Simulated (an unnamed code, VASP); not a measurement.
# CdS (Hawleyite): VASP beside the unnamed code, part 2 of 2

Wanted: the spread between two codes on one cell, functional and k mesh. The cell is taken from a series of runs on this material, whose earlier steps may have relaxed, scaled, displaced or heated it; both programs get it as it stands.

VASP 6.6.1 and the unnamed code.

So far: Starting point; VASP: zone-centre phonons, LDA.

**3. The unnamed code: zone-centre phonons, LDA**

Level of this step: the unnamed code beside VASP: Kohn-Sham DFT, plane waves, LDA (unnamed code).

The unnamed code runs on its default PAW (the set named soft_2) files.

The same cell, functional (in two slightly different forms) and mesh now go to the unnamed code, which takes its cutoff from its data sets.

input.yaml

```yaml
crystal:
  lattice:
    - [-2.882011186, 0.0, 2.882011186]
    - [0.0, 2.882011186, 2.882011186]
    - [-2.882011186, 2.882011186, 0.0]
  atoms:
    - { symbol: Cd, position: [0.0, 0.0, 0.0] }
    - { symbol: S, position: [0.25, 0.25, 0.25] }
kpoints:
  mp_grid: { grid: [8, 8, 8] }
hamiltonian:
  xc: lda
scf:
  occupations: { method: fixed }
output:
  eigenvalues: true
phonons:
  method: dfpt
  dielectric: true
  rigid_motions: translations
```

On the command line:

```console
dft run input.yaml --threads 4 --pin off --max-ram 8192MiB --backend cpu --events-out ev --progress --plain --runs-dir out
```

Numbers of over 12 decimals in the logs are rounded to 6 here.

The log of the run:

```text
Engine: dft, aarch64-unknown-linux-gnu
Pseudopotentials: kind: paw
Pseudopotential: Cd, paw, valence charge 20, recommended cutoff 420 eV (normal), Cd.paw
Pseudopotential: S, paw, valence charge 6, recommended cutoff 420 eV (normal), S.paw
Functional definition: SPW92
  exchange = slater_x
  correlation = pw_c
Crystal: 2 atoms, lattice volume = 47.876 Å³
Basis set: ecut = 420 eV, 941 PW (Γ), exchange–correlation on 60×60×60 points (8 copies of the dense FFT grid, shifted against one another)
Bands: 17, of which v1, the nominal top of the filled ones, is band 13 counted from 1 (12 counted from 0)
Symmetry: 24 space group operations
k-points: 95 of 512 (irreducible under 4 space group operations, time reversal used)
Non-local potential: Cd, projectors of the file, l = 0: 3, l = 1: 2, l = 2: 2, l = 3: 1
Non-local potential: S, projectors of the file, l = 0: 2, l = 1: 2, l = 2: 2
PAW form: soft (Blöchl's): semilocal exchange-correlation on the pseudo side does not see the compensation charge
PAW frozen core: Cd, regenerated for the run's functional, and the local potential with it (the file was generated under x = pbe(κ = 0.804, μ = 0.219515), c = pbe(β = 0.066725))
PAW frozen core: S, regenerated for the run's functional, and the local potential with it (the file was generated under x = pbe(κ = 0.804, μ = 0.219515), c = pbe(β = 0.066725))
PAW one-centre angular grid: Cd, 590 points (default); XC on 64 Gauss nodes
PAW one-centre angular grid: S, 110 points (default); XC on 64 Gauss nodes
Initial density: superposition of atomic densities (neutral atoms: chi_scale 0, normalization atom), corrected by the library's trained network
Initial wavefunctions: pseudopotential atomic-orbital guess
Functional: x = slater, c = lda
SCF iter   1: F=—  HF=-8988.655206 eV  |F-HF|=—  |Δ(HF+E_count)|=         —  Δρ=8.45e-3  dr2=3.27e-2  ethr=1.77e-3  ⟨swp⟩=4.9  Hψ=6971  notcnv=0  defer=182
preconditioner: auto → none  [insulator: Δε(μ)=0.842 eV  Ē_g=12.296 eV  n_scr=14 (ndim 8)  ℏωp=22.8 eV  f_vac=0.122  ε∞_Penn≈4.4]
SCF iter   2: F=—  HF=-8988.645101 eV  |F-HF|=—  |Δ(HF+E_count)|=   1.01e-2  Δρ=2.58e-3  dr2=1.34e-3  ethr=1.26e-4  ⟨swp⟩=2.0  Hψ=3329  notcnv=0  defer=186
SCF iter   3: F=—  HF=-8988.644678 eV  |F-HF|=—  |Δ(HF+E_count)|=   4.24e-4  Δρ=1.14e-3  dr2=2.81e-4  ethr=5.17e-6  ⟨swp⟩=2.0  Hψ=2677  notcnv=0  defer=186
SCF iter   4: F=—  HF=-8988.644600 eV  |F-HF|=—  |Δ(HF+E_count)|=   7.80e-5  Δρ=1.87e-4  dr2=1.43e-5  ethr=1.08e-6  ⟨swp⟩=2.0  Hψ=2527  notcnv=0  defer=83
SCF iter   5: F=—  HF=-8988.644553 eV  |F-HF|=—  |Δ(HF+E_count)|=   4.64e-5  Δρ=3.64e-5  dr2=2.84e-7  ethr=5.49e-8  ⟨swp⟩=2.0  Hψ=2392  notcnv=0
SCF iter   6: F=—  HF=-8988.644596 eV  |F-HF|=—  |Δ(HF+E_count)|=   4.24e-5  Δρ=1.16e-5  dr2=3.64e-8  ethr=1.09e-9  ⟨swp⟩=2.0  Hψ=2580  notcnv=0
SCF iter   7: F=—  HF=-8988.644596 eV  |F-HF|=—  |Δ(HF+E_count)|=   1.39e-8  Δρ=3.39e-6  dr2=2.62e-9  ethr=1.40e-10  ⟨swp⟩=3.0  Hψ=3325  notcnv=0
SCF iter   8: F=-8988.644596 eV  HF=-8988.644596 eV  |F-HF|=1.82e-12  |Δ(HF+E_count)|=   1.16e-9  Δρ=1.08e-7  dr2=2.14e-12  ethr=1.00e-12  ⟨swp⟩=6.0  Hψ=9617  notcnv=0
SCF 1 converged in 8 iterations: F = -8988.644596 eV  dr2 = 2.14e-12
  greatest PAW one-centre occupation: 1.000 electrons in one spin orbital (limit 2), on the Cd atom at site 0 (counted from 0), in its partial waves of l = 0
DFPT response loops at Γ: preconditioner auto → none (the input reference at scf.mixing.eps_inf says where Resta's filter doesn't serve); β = 0.50; Broyden in place of MSR1
── the response to a field inside a basis, on 10×10×10 k-points: an SCF that follows is theirs, and a resumed run solves both again ──
Bands: 14, of which v1, the nominal top of the filled ones, is band 13 counted from 1 (12 counted from 0)
k-points: 110
Initial density: handed on by an earlier stage of this run
Initial wavefunctions: pseudopotential atomic-orbital guess (no wavefunctions were taken with the density)
Eigensolver: Dense (110 Hₖ)
SCF iter   1: F=—  HF=-8988.642769 eV  |F-HF|=—  |Δ(HF+E_count)|=         —  Δρ=1.90e-4  dr2=3.31e-6  ethr=1.00e-1
preconditioner: auto → none  [insulator: Δε(μ)=1.011 eV  Ē_g=10.043 eV  n_scr=14 (ndim 8)  ℏωp=22.8 eV  f_vac=0.112  ε∞_Penn≈6.1]
SCF iter   2: F=—  HF=-8988.642768 eV  |F-HF|=—  |Δ(HF+E_count)|=   7.03e-7  Δρ=8.69e-5  dr2=7.00e-7  ethr=1.27e-8
SCF iter   3: F=-8988.642768 eV  HF=-8988.642768 eV  |F-HF|=7.21e-8  |Δ(HF+E_count)|=   1.11e-7  Δρ=2.63e-5  dr2=9.71e-8  ethr=2.69e-9
SCF 1 converged in 3 iterations: F = -8988.642768 eV  dr2 = 9.71e-8
DFPT response loops at Γ: mixed as the last ones told, above
WARN: field response: ε∞ stands inside a basis, on 10×10×10 points; the force constants stand on the 8×8×8 k-mesh, whose period is 10.83 times the interband length at k = (0.0000, 0.0000, 0.0000), direct gap 0.939 eV, under 14: take them and everything formed from them as unconverged, and compare with a denser kpoints.mp_grid
SCF converged after 8 iterations
Free energy (F): -8988.644596 eV
Harris-Foulkes:  -8988.644596 eV  (|F-HF|=1.82e-12)
Internal energy: -8988.644596 eV  (E = F + TS)
E sigma→0 (E₀):  -8988.644596 eV
Fermi energy:    7.146690 eV
--- Per-component energies (eV) ---
  E_band       = -502.974093
  E_kinetic    = 612.757037
  E_local      = -3964.452092  (includes V_loc(G=0)·N_el)
  E_nonlocal   = 70.399008
  E_hartree    = 1817.193093
  E_xc         = -271.888200
  E_vxc        = -309.284739  (∫ρ·V_xc dr)
  E_paw        = -4516.221610  (= ΣΔE_a)
  E_vpaw       = -546.779569  (= ΣTr[D̂ρ^β])
  E_aug_tail   = 0.000012  (compensation charges beyond the density's cutoff)
  E_ewald      = -2737.351610
  E_core_change = 0.919766  (= ΣΔE_core)
  E_smearing   = -0.000000  (= −TS)
  E_closure    = 0.000000  (closes the sum)
  Σ components = -8988.644596   (vs F -8988.644596, Δ=0.00e0)
--- Band table (eV; the first three rows and the last of 95) ---
  k-point 0: bands = [... 9 lower, -0.2201, 7.1467, 7.1467, 7.1467, 8.0855, 13.4716, 13.4716, 13.4716]
  k-point 1: bands = [... 9 lower, -0.2215, 6.0330, 7.0126, 7.0126, 8.9804, 13.2066, 13.6813, 13.6813]
  k-point 2: bands = [... 9 lower, -0.2160, 4.4854, 6.7120, 6.7120, 9.7607, 13.2350, 14.0036, 14.0036]
  k-point 94: bands = [... 9 lower, 0.2603, 2.9288, 5.0988, 5.0988, 10.4008, 11.3362, 16.2104, 17.8905]
--- Phonons (Γ-DFPT): 2 representative perturbations + reference, on 95 of 512 k-points (Σ response iterations 6) ---
  k mesh reduced under 4 symmetry operations, with k and −k counted as one. Each operation leaves every solved perturbation unchanged. A smaller set is not considered because the run solves the response to a homogeneous field
  ASR residual: 7.210e-5 → 0.000e0 eV/Å²; symmetrization residual: 9.768e-6 eV/Å²
  ASR residual per site (eV/Å²): 3.49e-5 7.21e-5
  Γ frequencies (cm⁻¹): 0.00 0.00 0.00 242.38 242.38 242.38
  ε∞ (high-frequency dielectric tensor):
        6.636513     0.000000     0.000000
        0.000000     6.636513    -0.000000
        0.000000    -0.000000     6.636513
  ε⁰ (static dielectric tensor: ions relaxed, cell fixed):
        9.841556    -0.000000     0.000000
       -0.000000     9.841556    -0.000000
        0.000000    -0.000000     9.841556
  ε⁰ − ε∞ (ionic part):
        3.205042    -0.000000     0.000000
       -0.000000     3.205042     0.000000
        0.000000     0.000000     3.205042
  softest optical mode at Γ: 242.38 cm⁻¹; the repairs (sum rule, projections) moved no ω² at Γ by more than (1.05 cm⁻¹)²
  Born effective charges Z* (e; rows j = field, columns β = displacement):
    site 0:
         2.13776   -0.00000    0.00000
        -0.00000    2.13776    0.00000
         0.00000   -0.00000    2.13776
    site 1:
        -2.13776    0.00000   -0.00000
         0.00000   -2.13776   -0.00000
        -0.00000    0.00000   -2.13776
  Z* charge neutrality: 6.850e-5 e pre-enforcement
  solved inside a basis spanned on kpoints, on 10×10×10 k-points transformed towards the longest dipole: ε∞ is read to err by 1.7e-2, Z* by 2.1e-2 e (field_mesh: kpoints solves on kpoints); Z* is corrected for what the basis lacks
  optical modes at Γ without the LO–TO term, one row a degenerate level:
      ω (cm⁻¹)  modes    IR ((D/Å)²/amu)
        242.38      3            12.6796
  optical modes at Γ + LO–TO along q̂ = [1.0000, 0.0000, 0.0000]:
      ω (cm⁻¹)  modes    IR ((D/Å)²/amu)
        242.38      2             8.4531
        295.16      1             4.2265
  optical modes at Γ + LO–TO along q̂ = [0.0000, 1.0000, 0.0000]:
      ω (cm⁻¹)  modes    IR ((D/Å)²/amu)
        242.38      2             8.4531
        295.16      1             4.2265
  optical modes at Γ + LO–TO along q̂ = [0.0000, 0.0000, 1.0000]:
      ω (cm⁻¹)  modes    IR ((D/Å)²/amu)
        242.38      2             8.4531
        295.16      1             4.2265
```

Run time: 22 s. Hardware: 4 threads of Arm Neoverse V1, shared host; peak memory 0.61 GiB.

In the SCF lines HF is the Harris–Foulkes energy and dr2 the Hartree energy of the density residual, in eV; the loop may stop once dr2 is under the threshold and the program's other checks hold. Hψ counts applications of the Hamiltonian.

**4. Differences**

Known differences besides the potentials themselves: fixed occupations in the unnamed code, narrow Gaussian smearing in VASP; VASP's response is taken on the typed mesh, the unnamed code refines its own for the field response alone; the data sets hold 26 valence electrons in the unnamed code (on its default PAW (the set named soft_2) files) and 18 in VASP; the cutoff is 420 eV in the unnamed code and 500 eV in VASP; VASP's log shows a relativistic correction to its local exchange, the unnamed code's none. Total energies have different zeros and are not compared.

The two programs side by side:

```csv
quantity,unnamed code,VASP,difference
ε∞ xx,6.64,7.27,-8.73 %
ε∞ yy,6.64,7.27,-8.73 %
ε∞ zz,6.64,7.27,-8.73 %
Born charge of Cd1 (mean of the diagonal) (e),2.14,2.18,-0.04
Born charge of S2 (mean of the diagonal) (e),-2.14,-2.18,+0.04
optical mode 1 to 3 (cm⁻¹),242.4,246.7,-1.75 %
```

Modes are paired by rising frequency, not by their patterns, so a pair may set unlike modes beside each other; they are those without the splitting of longitudinal modes.

**5. What the set-up changes**

Further runs change the set-up of one program: the unnamed code's method, potentials or start, or VASP's data sets, cutoff or form of LDA. The table gives the unnamed code less VASP for each quantity, since a change that brings one quantity closer may part another.

```csv
run,ε∞ xx (%),ε∞ yy (%),ε∞ zz (%),optical mode 1 to 3 (%),Born charge of Cd1 (mean of the diagonal) (e),Born charge of S2 (mean of the diagonal) (e)
as above,-8.7,-8.7,-8.7,-1.8,-0.037,0.037
VASP with the data sets Cd_sv_GW and S and a cutoff of 540 eV,-9.6,-9.6,-9.6,-0.12,-0.041,0.041
```

**6. What came out**

| Item | Value |
| --- | --- |
| difference in ε∞ xx (zone-centre phonons, LDA) | -8.7 % |

**Reading.** The difference in ε∞ xx is -8.7 % (zone-centre phonons, LDA), beyond the 5 % picked in this series as the mark of a large difference. The data sets hold unlike numbers of valence electrons (26 in the unnamed code and 18 in VASP), so part of the differences comes from the potentials. Zone-centre phonons, LDA, VASP with the data sets Cd_sv_GW and S and a cutoff of 540 eV: the difference in optical mode 1 to 3 goes from -1.8 to -0.12 %. Such differences can come from data sets, numerical settings and the points named under the comparisons, not from the functional's error against experiment.

**Going back: too coarse a k mesh for the dielectric tensor**

The main run discussed here is from an earlier part, so its input isn't shown above.

The dielectric tensor of VASP's phonon run of CdS at LDA with ENCUT = 500 comes from a 8×8×8 mesh. It converges far more slowly with the k mesh than the energy does, because the transitions with the least energy weigh most and often lie in a small part of the zone. VASP doesn't warn of that, so only denser meshes can show it.

The rerun has a denser mesh (without the modes, to save time). Changes to INCAR:

```diff
-IBRION = 8
-KPAR = 2
+KPAR = 8
```

KPOINTS:

```
Automatic mesh
0
Gamma
24 24 24
0 0 0
```

KPAR shares the k points among the ranks. The runs of the test:

| run | k mesh | ε∞ xx | Born charge xx of the first Cd (e) | Born charge xx of the first S (e) |
| --- | --- | --- | --- | --- |
| first run | 8×8×8 | 7.271 | 2.175 | -2.175 |
| the same again | 8×8×8 | 7.271 | 2.175 | -2.175 |
| test | 12×12×12 | 6.671 | 2.143 | -2.143 |
| test | 16×16×16 | 6.573 | 2.139 | -2.139 |
| rerun | 24×24×24 | 6.546 | 2.138 | -2.138 |

The last two rows agree within 0.028 in ε∞ and 0.001 e, so these results are converged in this setting to about that. The first run was on 2 MPI ranks of Intel Xeon Platinum 8488C (Sapphire Rapids), shared host. The new runs used another build of VASP 6.6.1, on 8 MPI ranks of AMD EPYC (Zen 4) in a virtual machine, shared host.

The same test was made on these other runs of the study:

| run | quantity | first | rerun |
| --- | --- | --- | --- |
| LDA phonon run, Cd_sv_GW + S, rerun on 24×24×24 | Born charge xx of the first Cd (e) | 2.179 | 2.142 |
|  | Born charge xx of the first S (e) | -2.179 | -2.142 |

ε∞ xx goes from 7.271 to 6.546 (-10.0 %). The new values replace the first ones. Whatever else rests on the first run is still printed as it gave it, and may be off too.

Beside the unnamed code, whose run is unchanged and keeps its own mesh (differences are the unnamed code less VASP):

| quantity | unnamed code | VASP, first | VASP, rerun | difference, first | difference, rerun |
| --- | --- | --- | --- | --- | --- |
| ε∞ xx, LDA phonon run, Cd + S | 6.636 | 7.271 | 6.546 | -0.635 | +0.091 |
| mean Born charge of the first Cd (e), LDA phonon run, Cd + S | 2.138 | 2.175 | 2.138 | -0.037 | -0.001 |
| mean Born charge of the first S (e), LDA phonon run, Cd + S | -2.138 | -2.175 | -2.138 | +0.037 | +0.001 |
| mean Born charge of the first Cd (e), LDA phonon run, Cd_sv_GW + S | 2.138 | 2.179 | 2.142 | -0.041 | -0.005 |
| mean Born charge of the first S (e), LDA phonon run, Cd_sv_GW + S | -2.138 | -2.179 | -2.142 | +0.041 | +0.005 |

The rerun lies closer to the unnamed code in every row, so VASP's set-up was at least part of the first difference there.

[Lines on the potential files, build, host, timing and source positions are cut from VASP's logs without a mark.]

[Logs are printed without paths, hosts, clocks, repeated set-up lines and the standing remarks that a program may print on its own settings, such as how far it seeks lower states.]

[Hosts, paths, dates, database ids (printed as entryN), source tags and the programs' standing remarks are cut or masked in the printed files.]
